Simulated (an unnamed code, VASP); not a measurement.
# Cross-check of InSi26C27 (Moissanite 3C) between VASP and the unnamed code, part 2 of 2

One calculation is typed for both programs; each brings its own data sets and cutoff. How far apart do they land?  The cell is taken from a series of runs on this material, whose earlier steps may have relaxed or scaled it; both programs get it as it stands.

VASP 6.6.1 and the unnamed code.

So far: The starting structure; VASP: single point, PBEsol.

## Step 3: unnamed code: single point, PBEsol

Level of this step: the unnamed code beside VASP: Kohn-Sham DFT, plane waves, PBEsol (unnamed code).

The unnamed code runs on its default PAW (the set named soft_2) files.

The same cell, functional, mesh and smearing now go to the unnamed code, which takes its cutoff from its data sets.

File input.yaml:

```yaml
crystal:
  lattice:
    - [0.0, 6.537, 6.537]
    - [6.537, 0.0, 6.537]
    - [6.537, 6.537, 0.0]
  atoms:
    - { symbol: In, position: [0.00086586, 0.99945069, 0.99959071], spin: 0.6 }
    - { symbol: Si, position: [0.99962893, 0.9996385, 0.33618918] }
    - { symbol: Si, position: [0.99987474, 0.99937912, 0.66413924] }
    - { symbol: Si, position: [8.247e-05, 0.33604736, 0.99951455] }
    - { symbol: Si, position: [0.00015127, 0.33312861, 0.33320041] }
    - { symbol: Si, position: [0.99980607, 0.33635948, 0.66410627] }
    - { symbol: Si, position: [0.00014154, 0.66394612, 0.99954924] }
    - { symbol: Si, position: [0.99963874, 0.66435358, 0.33628109] }
    - { symbol: Si, position: [0.00020451, 0.66655461, 0.66658237] }
    - { symbol: Si, position: [0.33698508, 0.99947712, 0.99923653] }
    - { symbol: Si, position: [0.33338918, 1.785e-05, 0.33306634] }
    - { symbol: Si, position: [0.33653709, 0.9997645, 0.66382315] }
    - { symbol: Si, position: [0.33382759, 0.33292126, 0.9998711] }
    - { symbol: Si, position: [0.33328333, 0.33345315, 0.3329552] }
    - { symbol: Si, position: [0.33337813, 0.33329908, 0.66644666] }
    - { symbol: Si, position: [0.33678413, 0.66410898, 0.99944292] }
    - { symbol: Si, position: [0.33332697, 0.66692983, 0.33296607] }
    - { symbol: Si, position: [0.33361984, 0.66655631, 0.66663819] }
    - { symbol: Si, position: [0.66480506, 0.9992357, 0.99948914] }
    - { symbol: Si, position: [0.66436276, 0.99973846, 0.33597687] }
    - { symbol: Si, position: [0.66678057, 0.99996115, 0.6663265] }
    - { symbol: Si, position: [0.66477659, 0.33618196, 0.9993364] }
    - { symbol: Si, position: [0.66669748, 0.33330187, 0.33296652] }
    - { symbol: Si, position: [0.66707909, 0.33294693, 0.6666224] }
    - { symbol: Si, position: [0.66721025, 0.66637317, 0.99978891] }
    - { symbol: Si, position: [0.66693977, 0.66653842, 0.33323898] }
    - { symbol: Si, position: [0.66684219, 0.66669811, 0.66656572] }
    - { symbol: C, position: [0.2500884, 0.24989353, 0.24977243] }
    - { symbol: C, position: [0.24996007, 0.25000025, 0.58313031] }
    - { symbol: C, position: [0.25034025, 0.24965916, 0.91646395] }
    - { symbol: C, position: [0.24988008, 0.58363464, 0.24964787] }
    - { symbol: C, position: [0.2502574, 0.58338618, 0.58307214] }
    - { symbol: C, position: [0.25038724, 0.58308041, 0.9166674] }
    - { symbol: C, position: [0.24993075, 0.91693317, 0.24944467] }
    - { symbol: C, position: [0.250105, 0.91660684, 0.58320787] }
    - { symbol: C, position: [0.28319008, 0.90566699, 0.90530458], spin: 0.6 }
    - { symbol: C, position: [0.58346199, 0.24996598, 0.24947814] }
    - { symbol: C, position: [0.5834411, 0.25001143, 0.58305674] }
    - { symbol: C, position: [0.58402215, 0.24944383, 0.91664279] }
    - { symbol: C, position: [0.58341812, 0.58334318, 0.24985357] }
    - { symbol: C, position: [0.58368929, 0.58303901, 0.58333224] }
    - { symbol: C, position: [0.58380546, 0.58324285, 0.91644657] }
    - { symbol: C, position: [0.5835598, 0.9165675, 0.24976021] }
    - { symbol: C, position: [0.5835421, 0.9166399, 0.58300011] }
    - { symbol: C, position: [0.58401227, 0.91628642, 0.91620689] }
    - { symbol: C, position: [0.91672765, 0.24983958, 0.24975708] }
    - { symbol: C, position: [0.9170844, 0.24961958, 0.58334443] }
    - { symbol: C, position: [0.90635961, 0.28199636, 0.90575104], spin: 0.6 }
    - { symbol: C, position: [0.91697306, 0.58327284, 0.24978821] }
    - { symbol: C, position: [0.91670173, 0.58343321, 0.58331273] }
    - { symbol: C, position: [0.91712415, 0.5830376, 0.91647587] }
    - { symbol: C, position: [0.90594352, 0.90586015, 0.28203119], spin: 0.6 }
    - { symbol: C, position: [0.91669973, 0.91649082, 0.58319899] }
    - { symbol: C, position: [0.90638659, 0.90551674, 0.90568269] }
hamiltonian:
  xc: pbesol
  pseudopotentials: { kind: paw }
magnetization:
  spin_polarized: true
kpoints:
  mp_grid: { grid: [2, 2, 2] }
scf:
  occupations: { method: gaussian, width: 0.05 }
  n_extra_bands: 20
output:
  forces: true
  eigenvalues: true
```

On the command line:

```
> dft run input.yaml --threads 8 --pin off --max-ram 18432MiB --backend cpu --events-out ev --progress --plain --runs-dir out
```

Numbers of over 12 decimals in the logs are rounded to 6 here.

The log of the run:

```text
Warning: the band count 133 (scf.n_extra_bands) hosts the net moment |M| = 2.4000 μB (N_el = 225) but caps the reachable moment at 2·n_bands − N_el = 41.0000 μB, below the 168 bands that the automatic rule leaves for it — a moment growing past the seed, or the majority channel's smearing tail, pins there with fewer empty majority states than that count leaves; raise or omit scf.n_extra_bands unless the cap is intended
scf.n_extra_bands = 20 over 113 filled bands (N_el = 225.0): the run solves 133 bands
Engine: dft, aarch64-unknown-linux-gnu
Pseudopotentials: kind: paw
Pseudopotential: In, paw, valence charge 13, recommended cutoff 420 eV (normal), In.paw
Pseudopotential: Si, paw, valence charge 4, recommended cutoff 420 eV (normal), Si.paw
Pseudopotential: C, paw, valence charge 4, recommended cutoff 420 eV (normal), C.paw
Functional definition: PBEsol
  exchange = pbesol_x
  correlation = pbesol_c
Crystal: 54 atoms, lattice volume = 558.683 Å³
Basis set: ecut = 420 eV, 10969 PW (Γ), exchange–correlation on 128×128×128 points (8 copies of the dense FFT grid, shifted against one another)
Bands: 133, of which v1, the nominal top of the filled ones, is band 113 counted from 1 (112 counted from 0)
Symmetry: 1 space group operations
Space group: P1 (ITA 1), of the structure as read, at distance tolerance 8.2e-5 Å
Magnetic group: BNS 1.1 (UNI 1), of the structure as read, at distance tolerance 8.2e-5 Å
k-points: 8
Non-local potential: In, projectors of the file, l = 0: 2, l = 1: 2, l = 2: 2, l = 3: 2
Non-local potential: Si, projectors of the file, l = 0: 2, l = 1: 2, l = 2: 2
Non-local potential: C, projectors of the file, l = 0: 2, l = 1: 2, l = 2: 1
PAW form: soft (Blöchl's): semilocal exchange-correlation on the pseudo side does not see the compensation charge
PAW frozen core: In, regenerated for the run's functional, and the local potential with it (the file was generated under x = pbe(κ = 0.804, μ = 0.219515), c = pbe(β = 0.066725))
PAW frozen core: Si, regenerated for the run's functional, and the local potential with it (the file was generated under x = pbe(κ = 0.804, μ = 0.219515), c = pbe(β = 0.066725))
PAW frozen core: C, regenerated for the run's functional, and the local potential with it (the file was generated under x = pbe(κ = 0.804, μ = 0.219515), c = pbe(β = 0.066725))
PAW one-centre angular grid: In, 590 points (default); XC on 64 Gauss nodes
PAW one-centre angular grid: Si, 110 points (default); XC on 64 Gauss nodes
PAW one-centre angular grid: C, 110 points (default); XC on 64 Gauss nodes
Initial density: superposition of atomic densities (chi_scale 0.1, normalization cell, long waves kept (reshape's long-wave potential 0.16 eV rms))
Starting moments: Σ|m| = 2.4 μB on 4 of 54 sites
Initial wavefunctions: pseudopotential atomic-orbital guess
Functional: x = pbesol(κ = 0.804, μ = 0.123457), c = pbesol(β = 0.046)
SCF iter   1: F=—  HF=-28399.777503 eV  |F-HF|=—  |Δ(HF+E_count)|=         —  Δρ=7.45e-2 (↑7.26e-2 ↓7.45e-2)  dr2=1.47e2  dr2_m=3.59e-1  M=0.892 μB ∫|m|=1.045 μB  β_m=0.30  ethr=3.10e-3  ⟨swp⟩=6.4  Hψ=9972  notcnv=0  defer=10
preconditioner: auto → Resta (q_TF=auto, 2.345 Å⁻¹)  ε∞=5.3  [insulator: Δε(μ)=0.054 eV  Ē_g=11.422 eV  σ=0.050 eV  W_gap=0.55  n_scr=112 (ndim 8)  ℏωp=23.6 eV  f_vac=0.000  D(μ)=10.28/eV (n_scr^D=58)  ε∞_Penn≈5.3]
spin=Collinear: Resta preconditioning applied to the charge; magnetization (m = ρ↑ − ρ↓) channel mixes plain (no charge-response kernel on spin).
SCF iter   2: F=—  HF=-28368.907523 eV  |F-HF|=—  |Δ(HF+E_count)|=    3.09e1  Δρ=4.31e-2 (↑4.16e-2 ↓4.31e-2)  dr2=4.79e1  dr2_m=1.85e-1  M=0.857 μB ∫|m|=0.972 μB  β_m=0.30  ethr=3.10e-3  ⟨swp⟩=3.0  Hψ=4406  notcnv=0  defer=230
preconditioner: auto → Kerker (q_TF=auto, 2.345 Å⁻¹)  [metal: Δε(μ)=0.017 eV  Ē_g=10.984 eV  σ=0.050 eV  W_gap=0.19  n_scr=112 (ndim 8)  ℏωp=23.6 eV  f_vac=0.000  D(μ)=12.00/eV (n_scr^D=64)]
spin=Collinear: Kerker preconditioning applied to the charge; magnetization (m = ρ↑ − ρ↓) channel mixes plain (no charge-response kernel on spin).
SCF iter   3: F=—  HF=-28354.743335 eV  |F-HF|=—  |Δ(HF+E_count)|=    1.42e1  Δρ=1.50e-2 (↑1.50e-2 ↓1.50e-2)  dr2=2.79e0  dr2_m=1.06e-1  M=0.732 μB ∫|m|=0.879 μB  β_m=0.30  ethr=3.10e-3  ⟨swp⟩=3.2  Hψ=3895  notcnv=0  defer=230
SCF iter   4: F=—  HF=-28354.109801 eV  |F-HF|=—  |Δ(HF+E_count)|=   6.34e-1  Δρ=4.79e-3 (↑4.79e-3 ↓4.51e-3)  dr2=2.48e-1  dr2_m=5.60e-2  M=0.683 μB ∫|m|=0.769 μB  β_m=0.30  ethr=1.24e-3  ⟨swp⟩=2.4  Hψ=2553  notcnv=0  defer=224
SCF iter   5: F=—  HF=-28354.115970 eV  |F-HF|=—  |Δ(HF+E_count)|=   6.17e-3  Δρ=3.00e-3 (↑3.00e-3 ↓2.98e-3)  dr2=6.75e-2  dr2_m=3.24e-2  M=0.611 μB ∫|m|=0.692 μB  β_m=0.30  ethr=1.10e-4  ⟨swp⟩=2.7  Hψ=3756  notcnv=0  defer=224
[...]
Free energy (F): -28354.132618 eV
Harris-Foulkes:  -28354.132618 eV  (|F-HF|=1.70e-9)
Internal energy: -28354.117962 eV  (E = F + TS)
E sigma→0 (E₀):  -28354.125290 eV
Entropy (-TS):   -0.014656 eV (-0.271 meV/atom)
Fermi energy:    9.897264 eV
--- Per-component energies (eV) ---
  E_band       = 774.853697
  E_kinetic    = 3870.388457
  E_local      = -4126.833933  (includes V_loc(G=0)·N_el)
  E_nonlocal   = 1752.216461
  E_hartree    = 1419.539102
  E_xc         = -2987.855768
  E_vxc        = -3005.623665  (∫ρ·V_xc dr)
  E_paw        = -19634.557416  (= ΣΔE_a)
  E_vpaw       = -554.372318  (= ΣTr[D̂ρ^β])
  E_aug_tail   = 0.000331  (compensation charges beyond the density's cutoff)
  E_ewald      = -8648.641388
  E_core_change = 1.626193  (= ΣΔE_core)
  E_smearing   = -0.014656  (= −TS)
  E_closure    = 0.000000  (closes the sum)
  Σ components = -28354.132618   (vs F -28354.132618, Δ=0.00e0)
--- Forces (eV/Å), atoms counted from 1 ---
  atom   1  In     0.03122350    -0.01670101    -0.00138764
  atom   2  Si    -0.00117504     0.01030952     0.02834307
  atom   3  Si    -0.00789095    -0.01131667     0.03239822
  atom   4  Si     0.01185305     0.02155768     0.00858677
  atom   5  Si    -0.00045655    -0.00000286     0.00592101
  atom   6  Si    -0.01909017    -0.00628759     0.00507892
  atom   7  Si    -0.00708426     0.01863108    -0.01237824
  atom   8  Si    -0.03696341     0.01720537    -0.01161048
  atom   9  Si    -0.00314677    -0.00492160     0.00620528
  atom  10  Si     0.02849329     0.00307805     0.00017997
  atom  11  Si    -0.00777097     0.00477524    -0.00063266
  atom  12  Si    -0.01211419    -0.01341154     0.00944778
  atom  13  Si     0.00550076    -0.00881843     0.00253050
  atom  14  Si    -0.00084133     0.00892889     0.00223097
  atom  15  Si    -0.00274053     0.00620815    -0.00622630
  atom  16  Si    -0.00787920     0.00937387    -0.01944327
  atom  17  Si    -0.00705569    -0.00555956    -0.00735838
  atom  18  Si     0.00637592    -0.00817625    -0.00296083
  atom  19  Si     0.02780539    -0.01219917    -0.00733556
  atom  20  Si     0.00545161    -0.01459842    -0.01000668
  atom  21  Si    -0.00204076     0.01032239     0.00714330
  atom  22  Si     0.01223155    -0.01062273    -0.02734418
  atom  23  Si    -0.01180341     0.01171260     0.00153495
  atom  24  Si     0.00225724     0.00426653     0.00138616
[...]
atom  47  C      0.00278200    -0.01548330    -0.00465063
  atom  48  C     -0.31273819     0.29793109    -0.30655198
  atom  49  C      0.00481557    -0.00294460    -0.00599818
  atom  50  C     -0.00602861     0.00512012    -0.00296741
  atom  51  C      0.00541076    -0.01568158    -0.00285581
  atom  52  C     -0.29481618    -0.30714762     0.31590441
  atom  53  C     -0.00235005     0.00229369    -0.00222998
  atom  54  C      0.30566497     0.30842058     0.29702441
  max |Σ_I F_I| component: 2.78e-7 eV/Å
--- Band table (eV; the first three rows and the last of 16) ---
  k-point 0 ↑: bands = [... 109 lower, 9.3740, 10.0074, 10.0079, 10.0093, 12.1371, 12.1377, 12.1626, 12.3748, ... 16 higher]
  k-point 1 ↑: bands = [... 109 lower, 9.3008, 9.3009, 9.8560, 9.8575, 12.2447, 12.2463, 12.2469, 12.4476, ... 16 higher]
  k-point 2 ↑: bands = [... 109 lower, 9.3001, 9.3010, 9.8559, 9.8578, 12.2443, 12.2462, 12.2472, 12.4471, ... 16 higher]
  k-point 7 ↓: bands = [... 109 lower, 9.3002, 9.3009, 9.8562, 9.8576, 12.2445, 12.2466, 12.2468, 12.4481, ... 16 higher]
```

Wall time 53 s (8 threads of Arm Neoverse N1, shared host); peak memory 3.9 GiB.

## Step 4: Differences

Known differences besides the PAW data sets themselves: the cutoff is 420 eV in the unnamed code and 670 eV in VASP (PREC = Accurate, projectors in real space); the unnamed code makes its cores anew for this functional, VASP keeps those of its PBE data sets; VASP leaves aspherical gradient terms in its spheres out (LASPH is not set), the unnamed code keeps them. Total energies have different zeros and are not compared.

Forces on 10 of the 54 atoms, picked by the larger force of the two programs (eV/Å; atoms numbered as in POSCAR):

| atom | unnamed code x, y, z | VASP x, y, z |
| --- | --- | --- |
| Si2 | -0.001, 0.010, 0.028 | 0.000, 0.012, 0.036 |
| Si3 | -0.008, -0.011, 0.032 | -0.008, -0.011, 0.040 |
| Si8 | -0.037, 0.017, -0.012 | -0.044, 0.018, -0.012 |
| Si10 | 0.028, 0.003, 0.000 | 0.036, 0.003, 0.000 |
| Si19 | 0.028, -0.012, -0.007 | 0.036, -0.012, -0.008 |
| Si22 | 0.012, -0.011, -0.027 | 0.012, -0.010, -0.034 |
| C36 | 0.312, -0.310, -0.320 | 0.325, -0.324, -0.334 |
| C48 | -0.313, 0.298, -0.307 | -0.327, 0.312, -0.318 |
| C52 | -0.295, -0.307, 0.316 | -0.308, -0.322, 0.329 |
| C54 | 0.306, 0.308, 0.297 | 0.316, 0.322, 0.311 |

The forces differ by 4.4 meV/Å r.m.s., which is 5.0 % of the r.m.s. force of 0.09 eV/Å (both taken over all components).

## Step 5: Further runs

How far does this hang on the set-up? Further runs change one program's set-up at a time, as the table lists.

| run | r.m.s. force difference (meV/Å) |
| --- | --- |
| as above | 4.4 |
| VASP with the data sets In_d, Si and C_h and a cutoff of 1190 eV | 3.7 |

## Step 6: Results

```json
{
 "r.m.s. force difference (single point, PBEsol)": "4.4 meV/Å"
}
```

What this shows: The r.m.s. force difference is 4.4 meV/Å (single point, PBEsol), within the 12 meV/Å picked in this series as the mark of a large difference. For single point, PBEsol: no further run halves the r.m.s. force difference. How closely two codes agree says nothing of how well the functional describes the real material.

## Rerun: the electronic cycle stopped too early and projectors in real space

This part doesn't show the input or log of the run discussed here.

The electronic cycle of VASP's single point of InSi26C27 at PBEsol with ENCUT = 1190 ended like this:

```text
RMM:  18    -0.422302594579E+03    0.21704E-04   -0.19281E-04  6799   0.434E-02    0.766E-02
RMM:  19    -0.422302569051E+03    0.25528E-04   -0.30584E-05  4650   0.170E-02    0.730E-02
RMM:  20    -0.422302576195E+03   -0.71447E-05   -0.10548E-05  3928   0.123E-02
```

It met EDIFF = 1e-05 eV while the density's residual, rms(c) in the last column, was still 0.0073. EDIFF only tests the change in energy from one step to the next, and that can pause while the density is still moving.

The input of the same run has LREAL = Auto at a cutoff of 1190 eV. Projectors in real space are an approximation, made from tables in the data sets that end at a certain wave vector. This cutoff goes past that end. A repeat of the run shows the one line in which VASP says so:

```text
WARNING: PSMAXN for non-local potential too small
```

The rerun has a tighter EDIFF and applies the projectors in reciprocal space. Changes to INCAR:

```diff
-EDIFF = 1E-05
+EDIFF = 1E-09
-NELM = 100
+NELM = 300
-LREAL = Auto
+LREAL = .FALSE.
+KPAR = 4
```

KPAR shares the k points among the ranks. Before and after:

| run | EDIFF (eV) | last rms(c) | LREAL | largest force (eV/Å) |
| --- | --- | --- | --- | --- |
| first run | 1e-05 | 7.3e-03 | Auto | 0.562 |
| test | 1e-08 | 4.2e-05 | off | 0.557 |
| rerun | 1e-09 | 1.9e-05 | off | 0.557 |

The last two rows agree within 0.001 eV/Å, so these results are converged in these settings to about that. The rerun's log has the line on PSMAXN too, since the cutoff is the same. The first run was on 8 MPI ranks of Intel Xeon Platinum 8259CL at 2.50GHz (Skylake/Cascade Lake), shared host. The new runs used another build of VASP 6.6.1, on 32 MPI ranks of AMD EPYC (Zen 3) in a virtual machine, shared host.

The largest force goes from 0.562 to 0.557 eV/Å (-0.8 %). Single force components change by up to 0.010 eV/Å. The other numbers above are still those of the first settings.

The r.m.s. difference from the unnamed code's forces goes from 3.7 to 2.6 meV/Å.

[Lines on the potential files, build, host, timing and source positions are cut from VASP's logs without a mark.]

[Logs are printed without paths, hosts, clocks, repeated set-up lines and the standing remarks that a program may print on its own settings, such as how far it seeks lower states.]

[Hosts, paths, dates, database ids (printed as entryN), source tags and the programs' standing remarks are cut or masked in the printed files.]
